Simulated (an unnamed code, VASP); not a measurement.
# TiS2: VASP beside the unnamed code, part 2 of 2

One calculation is typed for both programs; each brings its own data sets. How far apart do they land? The cell is taken from a series of runs on this material, whose earlier steps may have relaxed, scaled, displaced or heated it; both programs get it as it stands.

VASP 6.6.1 and the unnamed code.

So far: The starting structure; the unnamed code: zone-centre phonons, LDA.

## 3. VASP: zone-centre phonons, LDA

Level of this step: LDA, no spin polarisation; plane waves and PAW (Ti_sv, S) (VASP).

The same cell, functional (in two slightly different forms), mesh and smearing now go to VASP, with its own data sets.

Lines of VASP's logs that name or quote its potential files are left out.

INCAR

```
SYSTEM = TiS2
PREC = Accurate
ENCUT = 500
EDIFF = 1E-08
NELM = 120
ISMEAR = 1
SIGMA = 0.2
LREAL = .FALSE.
ALGO = Normal
GGA = PW92
NBANDS = 18
LASPH = .TRUE.
LORBIT = 11
LWAVE = .FALSE.
LCHARG = .FALSE.
ISIF = 2
LDIPOL = .TRUE.
IDIPOL = 3
DIPOL = 0.5 0.5 0.339
LVHAR = .TRUE.
IBRION = 8
GGA_COMPAT = .FALSE.
NELMDL = -8
KPAR = 2
```

POSCAR

```
TiS2
1.0
    3.3200996716      0.0000000000      0.0000000000
   -1.6600498358      2.8752906586      0.0000000000
    0.0000000000      0.0000000000     29.5040000000
Ti S
1 2
Direct
    0.0000000000      0.0000000000      0.3389370933
    0.3333333333      0.6666666667      0.3869074204
    0.6666666667      0.3333333333      0.2909667662
```

KPOINTS

```
Automatic mesh
0
Gamma
15 15 1
0 0 0
```

PAW data sets: Ti_sv and S (LDA family, release 64).

Launch:

```sh
mpirun -np 2 vasp_std
```

Numbers of over 12 decimals in the logs are rounded to 6 here.

What it wrote:

```text
[banner, memory and clock lines left out]
running    2 mpi-ranks, on    1 nodes
 distrk:  each k-point on    1 cores,    2 groups
 distr:  one band on    1 cores,    1 groups

 POSCAR found type information on POSCAR TiS
 POSCAR found :  2 types and       3 ions
|                                                                             |
|               ----> ADVICE to this user running VASP <----                  |
|                                                                             |
|     You enforced a specific xc type in the INCAR file but a different       |
|     [... a line on the potential file left out ...]
|     I HOPE YOU KNOW WHAT YOU ARE DOING!                                     |
|                                                                             |

 LDA part: xc-table for (Slater(with rela. corr.)+PW92), standard interpolation
 POSCAR, INCAR and KPOINTS ok, starting setup
 FFT: planning ... GRIDC
 FFT: planning ... GRID_SOFT
 FFT: planning ... GRID
 WAVECAR not read
 entering main loop
       N       E                     dE             d eps       ncg     rms          rms(c)
DAV:   1     0.174256478629E+03    0.17426E+03   -0.10735E+04  1188   0.989E+02
DAV:   2     0.168966607479E+01   -0.17257E+03   -0.16803E+03  1258   0.244E+02
DAV:   3    -0.241500598618E+02   -0.25840E+02   -0.25614E+02  1674   0.880E+01
DAV:   4    -0.252254996262E+02   -0.10754E+01   -0.10739E+01  1354   0.175E+01
DAV:   5    -0.253028036855E+02   -0.77304E-01   -0.77291E-01  1540   0.366E+00
DAV:   6    -0.253035300220E+02   -0.72634E-03   -0.72632E-03  1424   0.445E-01
DAV:   7    -0.253035582622E+02   -0.28240E-04   -0.28240E-04  1470   0.710E-02
DAV:   8    -0.253035584880E+02   -0.22575E-06   -0.22627E-06  1456   0.771E-03    0.151E+01
DAV:   9    -0.228065455754E+02    0.24970E+01   -0.27327E+01  1264   0.460E+01    0.103E+01
DAV:  10    -0.222391175871E+02    0.56743E+00   -0.16115E+01  1282   0.319E+01    0.624E+00
DAV:  11    -0.219029278511E+02    0.33619E+00   -0.37699E+00  1116   0.165E+01    0.258E+00
DAV:  12    -0.218382466698E+02    0.64681E-01   -0.32388E-01  1158   0.495E+00    0.878E-01
DAV:  13    -0.218321672950E+02    0.60794E-02   -0.24607E-02  1268   0.120E+00    0.523E-01
DAV:  14    -0.218334872722E+02   -0.13200E-02   -0.81025E-03  1134   0.603E-01    0.423E-01
[...]
DAV:  25    -0.218316086666E+02   -0.68403E-05   -0.10298E-06  1244   0.730E-03    0.101E-03
DAV:  26    -0.218316105055E+02   -0.18389E-05   -0.68592E-08  1318   0.156E-03    0.117E-03
DAV:  27    -0.218316122111E+02   -0.17056E-05   -0.55319E-08  1058   0.123E-03    0.896E-04
DAV:  28    -0.218316128757E+02   -0.66457E-06   -0.19188E-08  1022   0.821E-04    0.218E-04
DAV:  29    -0.218316129991E+02   -0.12344E-06   -0.83841E-10   832   0.233E-04    0.111E-04
DAV:  30    -0.218316131333E+02   -0.13414E-06   -0.43940E-10   712   0.155E-04    0.113E-04
DAV:  31    -0.218316131727E+02   -0.39458E-07   -0.46342E-11   760   0.861E-05    0.470E-05
DAV:  32    -0.218316131803E+02   -0.75211E-08    0.19876E-10   634   0.454E-05
   1 F= -.21831613E+02 E0= -.21832176E+02  d E =0.168806E-02
 Linear response reoptimize wavefunctions to high precision
DAV:   1    -0.218316131828E+02   -0.25202E-08    0.20744E-10   738   0.260E-05
DAV:   2    -0.218316131829E+02   -0.83674E-10    0.22531E-10   642   0.113E-05
 Linear response DOF=           4
 Linear response progress:
  Degree of freedom:   1/  4
       N       E                     dE             d eps       ncg     rms          rms(c)
RMM:   1    -0.687659004259E+00   -0.68766E+00    0.15031E+01  2323   0.126E+02
RMM:   2    -0.662135684979E+00    0.25523E-01   -0.28395E-01  3933   0.441E+00    0.248E-01
RMM:   3    -0.659786131898E+00    0.23496E-02   -0.24031E-02  4602   0.101E+00    0.127E-01
[... 11 lines left out ...]
RMM:  15    -0.661844855451E+00    0.49740E-07   -0.47444E-06  6014   0.254E-03    0.977E-05
RMM:  16    -0.661844886517E+00   -0.31066E-07   -0.35077E-06  5754   0.225E-03    0.827E-05
RMM:  17    -0.661845185720E+00   -0.29920E-06   -0.27674E-06  5911   0.202E-03    0.813E-05
RMM:  18    -0.661845205637E+00   -0.19917E-07   -0.22502E-06  6157   0.183E-03    0.909E-05
 first order change of Fermi-energy   0.13248E-02
 force on displaced ion       1 direction 1 :  -3.265   0.000   0.000
 Linear response progress:
  Degree of freedom:   2/  4
       N       E                     dE             d eps       ncg     rms          rms(c)
RMM:   1    -0.780075387012E+00   -0.78008E+00    0.19938E+01   976   0.127E+02
RMM:   2    -0.798589057153E+00   -0.18514E-01   -0.26716E-01  1684   0.375E+00    0.512E-01
RMM:   3    -0.775346689941E+00    0.23242E-01   -0.72059E-02  1874   0.139E+00    0.407E-01
RMM:   4    -0.767676311231E+00    0.76704E-02   -0.17520E-02  1859   0.614E-01    0.117E-01
RMM:   5    -0.767825221992E+00   -0.14891E-03   -0.37180E-03  2058   0.308E-01    0.802E-02
RMM:   6    -0.768027479538E+00   -0.20226E-03   -0.10156E-03  2244   0.124E-01    0.807E-02
RMM:   7    -0.768201417997E+00   -0.17394E-03   -0.22162E-04  2300   0.571E-02    0.633E-02
RMM:   8    -0.769416059757E+00   -0.12146E-02   -0.18420E-04  1992   0.641E-02    0.491E-02
RMM:   9    -0.769225811744E+00    0.19025E-03   -0.61762E-05  2024   0.331E-02    0.259E-02
RMM:  10    -0.769104624967E+00    0.12119E-03   -0.46197E-05  2010   0.281E-02    0.564E-03
RMM:  11    -0.769152726678E+00   -0.48102E-04   -0.32057E-05  2079   0.200E-02    0.162E-02
RMM:  12    -0.769200996359E+00   -0.48270E-04   -0.20896E-05  2222   0.112E-02    0.132E-02
RMM:  13    -0.769423342963E+00   -0.22235E-03   -0.17916E-05  1989   0.153E-02    0.178E-03
RMM:  14    -0.769475629125E+00   -0.52286E-04   -0.15127E-05  2118   0.767E-03    0.258E-03
[...]
RMM:  34    -0.769424483384E+00   -0.82856E-08   -0.59261E-06  2293   0.277E-04    0.550E-05
RMM:  35    -0.769424494739E+00   -0.11354E-07   -0.52387E-06  2218   0.251E-04    0.582E-05
RMM:  36    -0.769424503645E+00   -0.89066E-08   -0.43800E-06  2275   0.228E-04    0.621E-05
RMM:  37    -0.769424506852E+00   -0.32063E-08   -0.36467E-06  2143   0.207E-04    0.680E-05
RMM:  38    -0.769424508559E+00   -0.17072E-08   -0.31160E-06  1910   0.189E-04    0.735E-05
RMM:  39    -0.769424509698E+00   -0.11394E-08   -0.26510E-06  1820   0.174E-04    0.788E-05
RMM:  40    -0.769424511593E+00   -0.18944E-08   -0.23645E-06  1939   0.160E-04    0.826E-05
RMM:  41    -0.769424510217E+00    0.13752E-08   -0.20143E-06  1680   0.147E-04    0.881E-05
 first order change of Fermi-energy   0.18082E+00
 force on displaced ion       1 direction 3 :   0.000   0.000 -37.265
 Linear response progress:
  Degree of freedom:   3/  4
       N       E                     dE             d eps       ncg     rms          rms(c)
RMM:   1    -0.112780020134E+00   -0.11278E+00   -0.17173E-01 10005   0.200E+00
RMM:   2    -0.957356153844E-01    0.17044E-01   -0.11713E-02  7948   0.653E-01    0.115E-01
RMM:   3    -0.962836366012E-01   -0.54802E-03   -0.13532E-03  8753   0.212E-01    0.534E-02
RMM:   4    -0.967042874380E-01   -0.42065E-03   -0.57068E-04  9769   0.101E-01    0.206E-02
RMM:   5    -0.968580093273E-01   -0.15372E-03   -0.11643E-04 10312   0.455E-02    0.961E-03
RMM:   6    -0.968298369752E-01    0.28172E-04   -0.26155E-05 10286   0.204E-02    0.383E-03
RMM:   7    -0.968413443191E-01   -0.11507E-04   -0.21903E-05 10204   0.103E-02    0.174E-03
RMM:   8    -0.968462970844E-01   -0.49528E-05    0.75940E-06 10387   0.548E-03    0.110E-03
RMM:   9    -0.968473577727E-01   -0.10607E-05   -0.45451E-06 10796   0.300E-03    0.258E-04
RMM:  10    -0.968470136377E-01    0.34414E-06    0.27807E-06 10756   0.158E-03    0.122E-04
RMM:  11    -0.968471322124E-01   -0.11857E-06   -0.29783E-06 10894   0.885E-04    0.110E-04
RMM:  12    -0.968467425685E-01    0.38964E-06    0.51088E-07 10893   0.484E-04    0.447E-05
RMM:  13    -0.968468003293E-01   -0.57761E-07   -0.12278E-06 10741   0.291E-04    0.245E-05
RMM:  14    -0.968468049099E-01   -0.45806E-08    0.90475E-08 11020   0.170E-04    0.925E-06
 first order change of Fermi-energy   0.36185E-03
 force on displaced ion       2 direction 1 :  -4.361   0.000   0.002
 Linear response progress:
  Degree of freedom:   4/  4
       N       E                     dE             d eps       ncg     rms          rms(c)
RMM:   1    -0.199141814454E+00   -0.19914E+00   -0.36065E-01  2114   0.304E+00
RMM:   2    -0.145688212098E+00    0.53454E-01   -0.32011E-02  1991   0.848E-01    0.301E-01
RMM:   3    -0.142445690681E+00    0.32425E-02   -0.14176E-02  2017   0.512E-01    0.211E-01
RMM:   4    -0.141125749260E+00    0.13199E-02   -0.19928E-03  1852   0.296E-01    0.743E-02
RMM:   5    -0.141329969886E+00   -0.20422E-03   -0.70159E-04  1988   0.171E-01    0.736E-02
RMM:   6    -0.141439527243E+00   -0.10956E-03   -0.34514E-04  2087   0.110E-01    0.369E-02
RMM:   7    -0.141608641661E+00   -0.16911E-03   -0.12231E-04  2343   0.579E-02    0.144E-02
RMM:   8    -0.141696115701E+00   -0.87474E-04   -0.33646E-05  2334   0.291E-02    0.493E-03
RMM:   9    -0.141748603768E+00   -0.52488E-04   -0.16373E-05  2398   0.144E-02    0.316E-03
RMM:  10    -0.141790083892E+00   -0.41480E-04   -0.10015E-05  2312   0.759E-03    0.172E-03
RMM:  11    -0.141815585925E+00   -0.25502E-04   -0.11729E-05  2242   0.447E-03    0.600E-04
RMM:  12    -0.141843027162E+00   -0.27441E-04   -0.10947E-05  2215   0.332E-03    0.522E-04
RMM:  13    -0.141845632727E+00   -0.26056E-05   -0.10610E-05  2376   0.193E-03    0.265E-04
RMM:  14    -0.141848861890E+00   -0.32292E-05   -0.51085E-06  2362   0.112E-03    0.147E-04
[...]
RMM:  22    -0.141842682525E+00    0.26891E-07   -0.23236E-07  2446   0.483E-05    0.347E-06
RMM:  23    -0.141842722918E+00   -0.40393E-07   -0.13700E-07  2411   0.389E-05    0.325E-06
RMM:  24    -0.141842741235E+00   -0.18316E-07   -0.13692E-07  2433   0.325E-05    0.288E-06
RMM:  25    -0.141842799523E+00   -0.58289E-07   -0.11799E-08  2211   0.321E-05    0.571E-07
RMM:  26    -0.141842833314E+00   -0.33791E-07   -0.49146E-08  2296   0.286E-05    0.478E-07
RMM:  27    -0.141842869967E+00   -0.36653E-07   -0.27032E-08  2330   0.280E-05    0.713E-07
RMM:  28    -0.141842880857E+00   -0.10890E-07   -0.30412E-08  2078   0.272E-05    0.118E-07
RMM:  29    -0.141842885464E+00   -0.46071E-08   -0.93306E-09  1922   0.270E-05    0.202E-07
 first order change of Fermi-energy  -0.37616E+00
 force on displaced ion       2 direction 3 :   0.000  -0.000  -4.879
 Linear response finished
```

Parts of OUTCAR (step 3):

```text
ion  position               nearest neighbor table
   1  0.000  0.000  0.339-   3 2.38   2 2.38   3 2.38   2 2.38   3 2.38   2 2.38
   2  0.333  0.667  0.387-   1 2.38   1 2.38   1 2.38
   3  0.667  0.333  0.291-   1 2.38   1 2.38   1 2.38

  LATTYP: Found a hexagonal cell.
 ALAT       =     3.3200996716
 C/A-ratio  =     8.8864802019

 Subroutine GETGRP returns: Found 12 space group operations
 (whereof  6 operations were pure point group operations)

The static configuration has the point symmetry C_3v.
 The point group associated with its full space group is D_3d.

 Found     27 irreducible k-points:

   k-points           NKPTS =     27   k-points in BZ     NKDIM =     27   number of bands    NBANDS=     18

   dimension x,y,z NGX =    24 NGY =   24 NGZ =  216
   dimension x,y,z NGXF=    48 NGYF=   48 NGZF=  432

   ENCUT  =  500.0 eV  36.75 Ry    6.06 a.u.   6.05  6.05 53.79*2*pi/ulx,y,z

   NELECT =      24.0000    total number of electrons

 k-points in reciprocal lattice and weights: Automatic mesh
   0.00000000  0.00000000  0.00000000       0.004
   0.06666667  0.00000000  0.00000000       0.027
   0.13333333  0.00000000  0.00000000       0.027
   0.20000000  0.00000000  0.00000000       0.027
   0.26666667  0.00000000  0.00000000       0.027
   0.33333333  0.00000000  0.00000000       0.027
   0.40000000  0.00000000  0.00000000       0.027
   0.46666667 -0.00000000  0.00000000       0.027
   0.06666667  0.06666667  0.00000000       0.027
[...]
0.33333333  0.26666667  0.00000000       0.053
   0.33333333  0.33333333  0.00000000       0.009

 dipolmoment           0.000000      0.000000      0.000000 electrons x Angstroem

 average (electrostatic) potential at core
       1 -85.0731       2 -95.2175       3 -95.2175

  Total       -0.0259094     -0.0259094     -0.0125299      0.0000000      0.0000000      0.0000000
  in kB       -0.1473851     -0.1473851     -0.0712760      0.0000000      0.0000000      0.0000000
  external PRESSURE =      -0.1220154 kB  Pullay stress =       0.0000000 kB

  energy-cutoff  :      500.00
  volume of cell :      281.65
      direct lattice vectors                 reciprocal lattice vectors
     3.320099672  0.000000000  0.000000000     0.301195777  0.173895463  0.000000000
    -1.660049836  2.875290659  0.000000000     0.000000000  0.347790926  0.000000000
     0.000000000  0.000000000 29.504000000     0.000000000  0.000000000  0.033893709

 POSITION                                       TOTAL-FORCE (eV/Angst)
 -----------------------------------------------------------------------------------
      0.00000      0.00000     10.00000         0.000000     -0.000000     -0.000000
     -0.00000      1.91686     11.41532         0.000000     -0.000000      0.005198
      1.66005      0.95843      8.58468        -0.000000      0.000000     -0.005198
 -----------------------------------------------------------------------------------
    total drift:                               -0.000000      0.000000      0.000013

 Eigenvectors and eigenvalues of the dynamical matrix
 ----------------------------------------------------

   1 f  =   14.481070 THz    90.987249 2PiTHz  483.036515 cm-1    59.888868 meV
             X         Y         Z           dx          dy          dz
      0.000000  0.000000 10.000000     0.000000    0.000000    0.960924
     -0.000000  1.916860 11.415317     0.000000    0.000000   -0.195737
      1.660050  0.958430  8.584683    -0.000000   -0.000000   -0.195737

   2 f  =    9.974434 THz    62.671217 2PiTHz  332.711302 cm-1    41.250925 meV
             X         Y         Z           dx          dy          dz
      0.000000  0.000000 10.000000     0.000000   -0.000000   -0.000000
     -0.000000  1.916860 11.415317     0.000000   -0.000000   -0.707107
      1.660050  0.958430  8.584683    -0.000000    0.000000    0.707107

   3 f  =    7.373079 THz    46.326425 2PiTHz  245.939459 cm-1    30.492593 meV
             X         Y         Z           dx          dy          dz
      0.000000  0.000000 10.000000    -0.000000   -0.000000   -0.000000
     -0.000000  1.916860 11.415317     0.707107   -0.000004    0.000000
      1.660050  0.958430  8.584683    -0.707107    0.000004   -0.000000

   4 f  =    7.373079 THz    46.326425 2PiTHz  245.939459 cm-1    30.492593 meV
             X         Y         Z           dx          dy          dz
      0.000000  0.000000 10.000000    -0.000000   -0.000000    0.000000
     -0.000000  1.916860 11.415317     0.000004    0.707107    0.000000
      1.660050  0.958430  8.584683    -0.000004   -0.707107    0.000000

   5 f  =    5.364290 THz    33.704829 2PiTHz  178.933458 cm-1    22.184911 meV
             X         Y         Z           dx          dy          dz
      0.000000  0.000000 10.000000     0.761003   -0.000001   -0.000000
     -0.000000  1.916860 11.415317    -0.458734    0.000001    0.000000
      1.660050  0.958430  8.584683    -0.458734    0.000001   -0.000000

   6 f  =    5.364290 THz    33.704829 2PiTHz  178.933458 cm-1    22.184911 meV
             X         Y         Z           dx          dy          dz
      0.000000  0.000000 10.000000     0.000001    0.761003    0.000000
     -0.000000  1.916860 11.415317    -0.000001   -0.458734    0.000000
      1.660050  0.958430  8.584683    -0.000001   -0.458734    0.000000

   7 f/i=    0.035709 THz     0.224364 2PiTHz    1.191111 cm-1     0.147679 meV
             X         Y         Z           dx          dy          dz
      0.000000  0.000000 10.000000    -0.068090    0.645165   -0.000000
     -0.000000  1.916860 11.415317    -0.056477    0.535138   -0.000000
      1.660050  0.958430  8.584683    -0.056477    0.535138   -0.000000

   8 f/i=    0.035709 THz     0.224364 2PiTHz    1.191111 cm-1     0.147679 meV
             X         Y         Z           dx          dy          dz
      0.000000  0.000000 10.000000    -0.645165   -0.068090   -0.000000
     -0.000000  1.916860 11.415317    -0.535138   -0.056477    0.000000
      1.660050  0.958430  8.584683    -0.535138   -0.056477   -0.000000

   9 f/i=    6.678491 THz    41.962196 2PiTHz  222.770476 cm-1    27.620006 meV
             X         Y         Z           dx          dy          dz
      0.000000  0.000000 10.000000     0.000000   -0.000000   -0.276814
     -0.000000  1.916860 11.415317     0.000000   -0.000000   -0.679476
      1.660050  0.958430  8.584683     0.000000   -0.000000   -0.679476

 ELASTIC MODULI CONTR FROM IONIC RELAXATION (kBar)
 Direction    XX          YY          ZZ          XY          YZ          ZX
 --------------------------------------------------------------------------------
 XX        -107.6190    -79.2654   -172.5650      0.0000     49.9285     -0.0000
 YY         -79.2654   -107.6190   -172.5650     -0.0000    -49.9285      0.0000
 ZZ        -172.5650   -172.5650   -318.6855      0.0000      0.0000     -0.0000
 XY           0.0000     -0.0000      0.0000    -14.1768     -0.0000     43.6383
 YZ          49.9285    -49.9285      0.0000     -0.0000   -175.8407      0.0000
 ZX          -0.0000      0.0000     -0.0000     43.6383      0.0000   -134.3252
 --------------------------------------------------------------------------------

 vacuum level on the upper side and lower side of the slab         2.267         2.267
```

This run has no spin polarisation, so a moment on Ti, if there is one, isn't seen. Energies printed during the response cycles are not total energies of the cell.

## 4. Differences

Known differences besides the potentials themselves: the unnamed code cuts the interaction across the vacuum, VASP repeats the sheet with a dipole correction (LDIPOL); the cutoff is 420 eV in the unnamed code and 500 eV in VASP; VASP's log shows a relativistic correction to its local exchange, the unnamed code's none. Total energies have different zeros and are not compared.

Compared:

```
                              quantity  unnamed   VASP  difference
frequency 1 of the sorted lists (cm⁻¹)     0.0  -222.8      +222.8
```

That frequency is where the two lists differ most. Here are all the zone-centre modes by rising frequency (cm⁻¹; imaginary ones negative). Three are rigid translations and should lie at zero:

```
program                                                         modes
 unnamed      0.0, 0.0, 0.0, 179.0, 179.0, 246.4, 246.4, 333.2, 389.2
   VASP  -222.8, -1.2, -1.2, 178.9, 178.9, 245.9, 245.9, 332.7, 483.0
```

Not compared: the zone-centre modes one by one (VASP has an acoustic mode far from zero). Where the cell holds vacuum, a pressure given here is an average over it and none of the material.

## 5. Summary of results

- difference in frequency 1 of the sorted lists (zone-centre phonons, LDA): 223 cm⁻¹

**Reading.** The difference in frequency 1 of the sorted lists is 223 cm⁻¹ (zone-centre phonons, LDA). What causes the difference of the zone-centre phonons, LDA pair stays open here. How closely two codes agree says nothing of how well the functional describes the real material.

## Correction: the dipole correction in a response run

The input of VASP's phonon run in step 3 combines linear response (IBRION = 8) with the dipole correction (LDIPOL). VASP doesn't warn of that, but in this version the combination can spoil the modes that move atoms along the normal. The modes show it: a free slab can be moved in any direction at no cost, so three of them must be zero, yet only two lie within 10 cm⁻¹ of zero.

The rerun leaves the dipole correction out. Changes to INCAR:

```diff
-LDIPOL = .TRUE.
-IDIPOL = 3
-DIPOL = 0.5 0.5 0.339
-LVHAR = .TRUE.
-KPAR = 2
+KPAR = 4
```

KPAR shares the k points among the ranks. Before and after:

| run | LDIPOL |
| --- | --- |
| first run | on |
| rerun | off |
| finite displacements | on |

The modes in cm⁻¹, with imaginary ones negative and each column sorted, so that a row need not be the same vibration throughout:

| no. | first run | rerun | finite displacements | unnamed code, unchanged |
| --- | --- | --- | --- | --- |
| 1 | -222.8 | -0.8 | -0.5 | 0.0 |
| 2 | -1.2 | -0.8 | -0.5 | 0.0 |
| 3 | -1.2 | -0.3 | -0.1 | 0.0 |
| 4 | 178.9 | 178.5 | 178.8 | 179.0 |
| 5 | 178.9 | 178.5 | 178.8 | 179.0 |
| 6 | 245.9 | 245.9 | 245.9 | 246.4 |
| 7 | 245.9 | 245.9 | 245.9 | 246.4 |
| 8 | 332.7 | 332.5 | 332.6 | 333.2 |
| 9 | 483.0 | 389.2 | 389.7 | 389.2 |

Finite displacements (IBRION = 6) are an independent check, and do work with the dipole correction. Row by row, the rerun and that check differ by at most 0.6 cm⁻¹. The first run was on 2 MPI ranks of Intel Xeon Platinum 8488C (Sapphire Rapids), shared host. The new runs used another build of VASP 6.6.1, on 4 MPI ranks of AMD EPYC (Zen 5) in a virtual machine, shared host.

Row by row, the first run and the rerun differ most at no. 1 (-222.8 against -0.8 cm⁻¹) and no. 9 (483.0 against 389.2 cm⁻¹). Row by row, the rerun and the unnamed code differ by at most 0.9 cm⁻¹. These values supersede the first ones. Other numbers and conclusions above still rest on the first settings, and may be off too.

[Lines on the potential files, build, host, timing and source positions are cut from VASP's logs without a mark.]

[Logs are printed without paths, hosts, clocks, repeated set-up lines and the standing remarks that a program may print on its own settings, such as how far it seeks lower states.]

[Hosts, paths, dates, database ids (printed as entryN), source tags and the programs' standing remarks are cut or masked in the printed files.]

[VASP runs that did not converge can be left out without a line of their own.]
